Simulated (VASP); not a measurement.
# PbSe in VASP: G0W0 quasiparticle levels with PBEsol

Aim: the G0W0 quasiparticle levels of PbSe with PBEsol.

All numbers are computed with VASP 6.6.1; they aren't measurements. Logs are shortened: lines on timing, memory, paths and dates and some standing lists are left out, and cuts for length are marked.

### 1 The cell of the first run

The cell holds a slab with vacuum, 4 atoms: a = 4.415 Å, b = 4.415 Å, c = 12.399 Å, α = 100.23°, β = 100.23°, γ = 90.13°.

### 2 G0W0 quasiparticle levels, PBEsol

The input, POSCAR:

```
PbSe
1.0
    4.4148899595      0.0000000000      0.0000000000
   -0.0103110241      4.4148779187      0.0000000000
   -2.2022894676     -2.2074389594     12.0007990000
Pb Se
2 2
Direct
    0.8068400000      0.8073040000      0.6184430000
    0.1854540000      0.1998100000      0.3823760000
    0.2873320000      0.3231460000      0.6231940000
    0.6842660000      0.6998950000      0.3779650000
```

The input, INCAR.step1:

```
SYSTEM = PbSe
  PREC = Accurate
  ENCUT = 500
  EDIFF = 1E-8
  ISMEAR = 0
  SIGMA = 0.01
  LREAL = .FALSE.
  LASPH = .TRUE.
  NELM = 100
  ALGO = Normal
  LWAVE = .TRUE.
  LCHARG = .FALSE.
  GGA = PS
```

The input, INCAR.step2:

```
SYSTEM = PbSe
  PREC = Accurate
  ENCUT = 500
  EDIFF = 1E-8
  ISMEAR = 0
  SIGMA = 0.01
  LREAL = .FALSE.
  LASPH = .TRUE.
  NELM = 1
  ALGO = Exact
  LWAVE = .TRUE.
  LCHARG = .FALSE.
  GGA = PS
  NBANDS = 720
  LOPTICS = .TRUE.
  ISTART = 1
```

The input, INCAR.step3:

```
SYSTEM = PbSe
  PREC = Accurate
  ENCUT = 500
  EDIFF = 1E-8
  ISMEAR = 0
  SIGMA = 0.01
  LREAL = .FALSE.
  LASPH = .TRUE.
  ALGO = EVGW0
  LWAVE = .FALSE.
  LCHARG = .FALSE.
  GGA = PS
  NELMGW = 1
  NBANDS = 720
  ENCUTGW = 120.0
  NOMEGA = 48
  PRECFOCK = Fast
  ISTART = 1
  NBANDSGW = 30
```

The input, KPOINTS:

```
Automatic mesh
0
G
  4 4 2
  0 0 0
```

Potentials or basis: VASP PAW PBE potentials, release 64 (Pb_d_GW, Se_GW).

Started as:

```bash
$ cat potpaw_PBE.64/Pb_d_GW/POTCAR potpaw_PBE.64/Se_GW/POTCAR > POTCAR
$ cp INCAR.step1 INCAR
$ mpirun -np 1 vasp_std > vasp.out
$ cp INCAR.step2 INCAR
$ mpirun -np 1 vasp_std > vasp.out
$ cp INCAR.step3 INCAR
$ mpirun -np 1 vasp_std > vasp.out
```

OUTCAR:

```text
SYSTEM = PbSe
   PREC = Accurate
   ENCUT = 500
   EDIFF = 1E-8
   ISMEAR = 0
   LREAL = .FALSE.
   LASPH = .TRUE.
   GGA = PS
   NELMGW = 1
   ENCUTGW = 120.0
   PRECFOCK = Fast
   ISTART = 1

 ion  position               nearest neighbor table
   1  0.807  0.807  0.618-   4 2.89
   2  0.185  0.200  0.382-   3 2.89
   3  0.287  0.323  0.623-   2 2.89
   4  0.684  0.700  0.378-   1 2.89

  LATTYP: Found a face centered orthorhombic cell.
 ALAT       =     6.2363020000
 B/A-ratio  =     1.0023382447
 C/A-ratio  =     3.8486907786

  Lattice vectors:

 A1 = (  -2.2126004917,   2.2074389593,  12.0007990000)
 A2 = (   2.2022894678,   2.2074389593,  12.0007990000)
 A3 = (  -0.0103110241,   4.4148779187,   0.0000000000)

Analysis of symmetry for initial positions (statically):
=====================================================================
 Subroutine PRICEL returns:
 Original cell was already a primitive cell.

 Routine SETGRP: Setting up the symmetry group for a
 face centered orthorhombic supercell.

 Subroutine GETGRP returns: Found  1 space group operations
 (whereof  1 operations were pure point group operations)
 out of a pool of  8 trial point group operations.

The static configuration has the point symmetry C_1 .

Analysis of symmetry for dynamics (positions and initial velocities):
=====================================================================
 Subroutine PRICEL returns:
 Original cell was already a primitive cell.

 Routine SETGRP: Setting up the symmetry group for a
 face centered orthorhombic supercell.

 Subroutine GETGRP returns: Found  1 space group operations
 (whereof  1 operations were pure point group operations)
 out of a pool of  8 trial point group operations.

The dynamic configuration has the point symmetry C_1 .

 Subroutine INISYM returns: Found  1 space group operations
 (whereof  1 operations are pure point group operations),
 and found     1 'primitive' translations

----------------------------------------------------------------------------------------

                                     Primitive cell

  volume of cell :     233.9100

  direct lattice vectors                    reciprocal lattice vectors
[... 60 lines left out ...]
 WARNING: IBZKPT: internal override: KBLOWUP is changed to .FALSE.
      ... skipping the blow-up phase ...

 Subroutine IBZKPT returns following result:
 ===========================================

 Found     20 irreducible k-points:

 Following reciprocal coordinates:
            Coordinates               Weight
  0.000000  0.000000  0.000000      1.000000
  0.250000 -0.000000  0.000000      2.000000
  0.500000 -0.000000  0.000000      1.000000
  0.000000  0.250000  0.000000      2.000000
  0.250000  0.250000  0.000000      2.000000
  0.500000  0.250000  0.000000      2.000000
[... 12 lines left out ...]
  0.250000  0.500000  0.500000      2.000000
  0.500000  0.500000  0.500000      1.000000
   k-points           NKPTS =     20   k-points in BZ     NKDIM =     32   number of bands    NBANDS=    720
   number of dos      NEDOS =    301   number of ions     NIONS =      4
   total plane-waves  NPLWV =  92160
   dimension x,y,z NGX =    32 NGY =   32 NGZ =   90
   dimension x,y,z NGXF=    64 NGYF=   64 NGZF=  180
   ions per type =               2   2
   NGX,Y,Z   is equivalent  to a cutoff of  12.05, 12.05, 12.07 a.u.
   NGXF,Y,Z  is equivalent  to a cutoff of  24.10, 24.10, 24.13 a.u.
 SYSTEM =  PbSe
   PREC   = accura    normal or accurate (medium, high low for compatibility)
   ISTART =      1    job   : 0-new  1-cont  2-samecut
   ICHARG =      0    charge: 1-file 2-atom 10-const
   ISPIN  =      1    spin polarized calculation?
   LNONCOLLINEAR =      F non collinear calculations
   LSORBIT =      F    spin-orbit coupling
   LASPH  =      T    aspherical Exc in radial PAW
   ENCUT  =  500.0 eV  36.75 Ry    6.06 a.u.   8.05  8.05 22.61*2*pi/ulx,y,z
   NELM   =     60;   NELMIN=  2; NELMDL=  0     # of ELM steps
   EDIFF  = 0.1E-07   stopping-criterion for ELM
   LREAL  =      F    real-space projection
   EDIFFG = 0.1E-06   stopping-criterion for IOM
   NSW    =      0    number of steps for IOM
   IBRION =     -1    ionic relax: 0-MD 1-quasi-New 2-CG
   NFREE  =      0    steps in history (QN), initial steepest desc. (CG)
   ISIF   =      0    stress and relaxation
   ISYM   =      3    0-nonsym 1-usesym 2-fastsym
   POTIM  = 0.5000    time-step for ionic-motion
   TEBEG  =    0.0;   TEEND  =   0.0 temperature during run
   PSTRESS=    0.0 pullay stress
   NELECT =      44.0000    total number of electrons
   NUPDOWN=      -1.0000    fix difference up-down
   EMIN   =  10.00;   EMAX   =-10.00  energy-range for DOS
   EFERMI =   0.00;   METHOD = LEGACY
   ISMEAR =     0;   SIGMA  =   0.01  broadening in eV -4-tet -1-fermi 0-gaus
   EFERMI_NEDOS =   21; number of points for ismear=-14 and -15
   IALGO  =     38    algorithm
   IMIX   =      4    mixing-type and parameters
     AMIX     =   0.40;   BMIX     =  1.00
     AMIX_MAG =   1.60;   BMIX_MAG =  1.00
  volume/ion in A,a.u.               =      58.48       394.63
  Fermi-wavevector in a.u.,A,eV,Ry     =   0.938014  1.772590 11.971370  0.879871
  Thomas-Fermi vector in A             =   2.065183
   LORBIT       =      0    0 simple, 1 ext, 2 COOP (PROOUT), +10 PAW based schemes
   GGA     = PS    functional components
   LHFCALC =     T    Hartree Fock is set to
   PRECFOCK=fast      Normal, Fast or Accurate (Low or Medium for compatibility)
   ENCUT4O =  -1.0   cutoff for four orbital integrals eV
   NKREDX  =     1    reduce k-point grid by
   NKREDY  =     1    reduce k-point grid by
   NKREDZ  =     1    reduce k-point grid by
   AEXX    =    1.0000 exact exchange contribution
   HFSCREEN=    0.0000 screening length (either q_TF or 0.3 A-1)
   HFSCREENC=   0.0000 screening length for correlation (either q_TF or 0.3 A-1)
   ENCUTFOCK=  -1.0 apply spherical cutoff to Coloumb kernel
   IVDW    =     0    specifies the selected vdW correction
   LEPSILON=     F    determine dielectric tensor
   LRPA    =     F    only Hartree local field effects (RPA)
   LRPAFORCE           =     F    calculate RPA forces
   ENCUTGW             = 120.0    cutoff for response function in eV
   ENCUTGWSOFT         =  96.0    soft cutoff for Coulomb kernel in GW response function in eV
   ENCUTLF             =  -1.0    cutoff for local field effects
   NELMGW              =     1    number of iterations in solving QP/BSE equation
   NELMHF              =     1    number of iterations in the inner HF iteration
   NKREDLFX            =     1    NKREDLFY  =   1   NKREDLFZ  =   1
 non-spin polarized calculation
 Gauss-broadening in eV      SIGMA  =   0.01
  energy-cutoff  :      500.00
  volume of cell :      233.91
 maximum number of plane-waves:      5972
  NGX = 18; NGY = 18; NGZ = 50
   NGX = 17   NGY = 17   NGZ = 45
 maximum number of plane-waves:       722
 NGX is ok and might be reduce to    18

 QP shifts <psi_nk| G(iteration)W_0 |psi_nk>: iteration 1
 for sc-GW calculations column KS-energies equals QP-energies in previous step
 and V_xc(KS)=  KS-energies - (<T + V_ion + V_H > + <T+V_H+V_ion>^1  + <V_x>^1)

 k-point   1 :       0.0000    0.0000    0.0000
  band No.  KS-energies  QP-energies   sigma(KS)   V_xc(KS)     V^pw_x(r,r')   Z            occupation Imag(sigma)

      1    -140.1986    -168.0317     -29.5549       5.3801     -36.1510       0.7967       2.0000       1.5067
      2    -140.1777    -168.0092     -29.5524       5.3801     -36.1510       0.7967       2.0000       1.5052
      3     -17.5274     -26.6958     -21.2057      -9.9728     -25.1756       0.8162       2.0000       1.1636
      4     -17.4397     -26.7603     -21.3714      -9.9050     -25.2458       0.8129       2.0000       1.0763
      5     -17.4397     -26.7603     -21.3714      -9.9050     -25.2458       0.8129       2.0000       1.0763
      6     -17.4297     -26.7501     -21.3803      -9.8935     -25.2295       0.8114       2.0000       1.0612
[... 668 lines left out ...]
     29       5.0478       5.9697      -8.3360      -9.4013      -5.1059       0.8655       0.0000      -0.8370
     30       5.0915       6.0407      -8.5525      -9.6527      -5.2412       0.8627       0.0000      -0.8564
```

OUTCAR.step1:

```text
SYSTEM = PbSe
   PREC = Accurate
   ENCUT = 500
   EDIFF = 1E-8
   ISMEAR = 0
   LREAL = .FALSE.
   LASPH = .TRUE.
   NELM = 100
[... 823 lines left out ...]
     -0.02540      0.03807      4.58882         0.005063     -0.018024      0.489272
     -0.10725      0.05099      7.47883         0.063982      0.006403     -0.439788
      2.18135      2.25562      4.53588        -0.078431      0.005027      0.419251
 -----------------------------------------------------------------------------------
    total drift:                                0.000244      0.000341     -0.000036

  FREE ENERGIE OF THE ION-ELECTRON SYSTEM (eV)
  ---------------------------------------------------
  free  energy   TOTEN  =       -17.2894496041 eV

  energy  without entropy=      -17.2894496041  energy(sigma->0) =      -17.28944960
```

It took 4.4 h on 1 thread of Intel Xeon 6975P-C (Granite Rapids), shared host; peak memory 14 GiB.

What came out:

- Quasiparticle gap: 3.23 eV
- Least direct quasiparticle gap: 3.23 eV
- Band gap of the starting levels on the mesh: 1.51 eV
- Least direct gap of the starting levels on the mesh: 1.51 eV

Caveat: the k points lie up to 0.36 Å⁻¹ apart; screening cutoff and mesh are small and nothing is extrapolated, so the quasiparticle values aren't converged; there is no dipole correction, which matters where the two faces differ; spin-orbit coupling is left out, which moves the levels of the heavy elements.

Checking the settings:

There is a warning in the output of the VASP run above:

```
Automatic setting of frequency mesh for GW failed. Frequency mesh
properly not suitable for determining QP energies. Consider
increasing number of kpoints.
```

The frequency grid, with NOMEGA = 48 and OMEGAMAX left to VASP, is too coarse for a Kohn–Sham gap of 1.51 eV. The warning speaks of k-points, but it appears when OMEGAMAX/NOMEGA is more than about half the Kohn–Sham gap, and a denser frequency grid ends it on the same k mesh.

So the calculation was run again with these lines in the INCAR, and nothing else changed:

```
NOMEGA = 96
OMEGAMAX = 30
```

The warning no longer appears. A third run, with NOMEGA = 192, tests whether that is enough.

|  | first run | second run | third run |
| --- | --- | --- | --- |
| quasiparticle gap (eV) | 3.23 | 2.32 | 2.30 |
| least direct quasiparticle gap (eV) | 3.23 | 2.33 | 2.30 |

The coarse grid made the gap 0.91 eV wider than the second run's. Refining further moves it by only 0.02 eV, so about 2.30 eV is the value to keep from these settings. The k mesh, the bands and the response cutoff are unchanged, so this says nothing about their convergence.

All runs used VASP 6.6.1, the later ones in a build with local bug fixes that don't change this comparison. The second took 5.5 h on one core of an Intel Xeon 6975P-C, on a shared host.
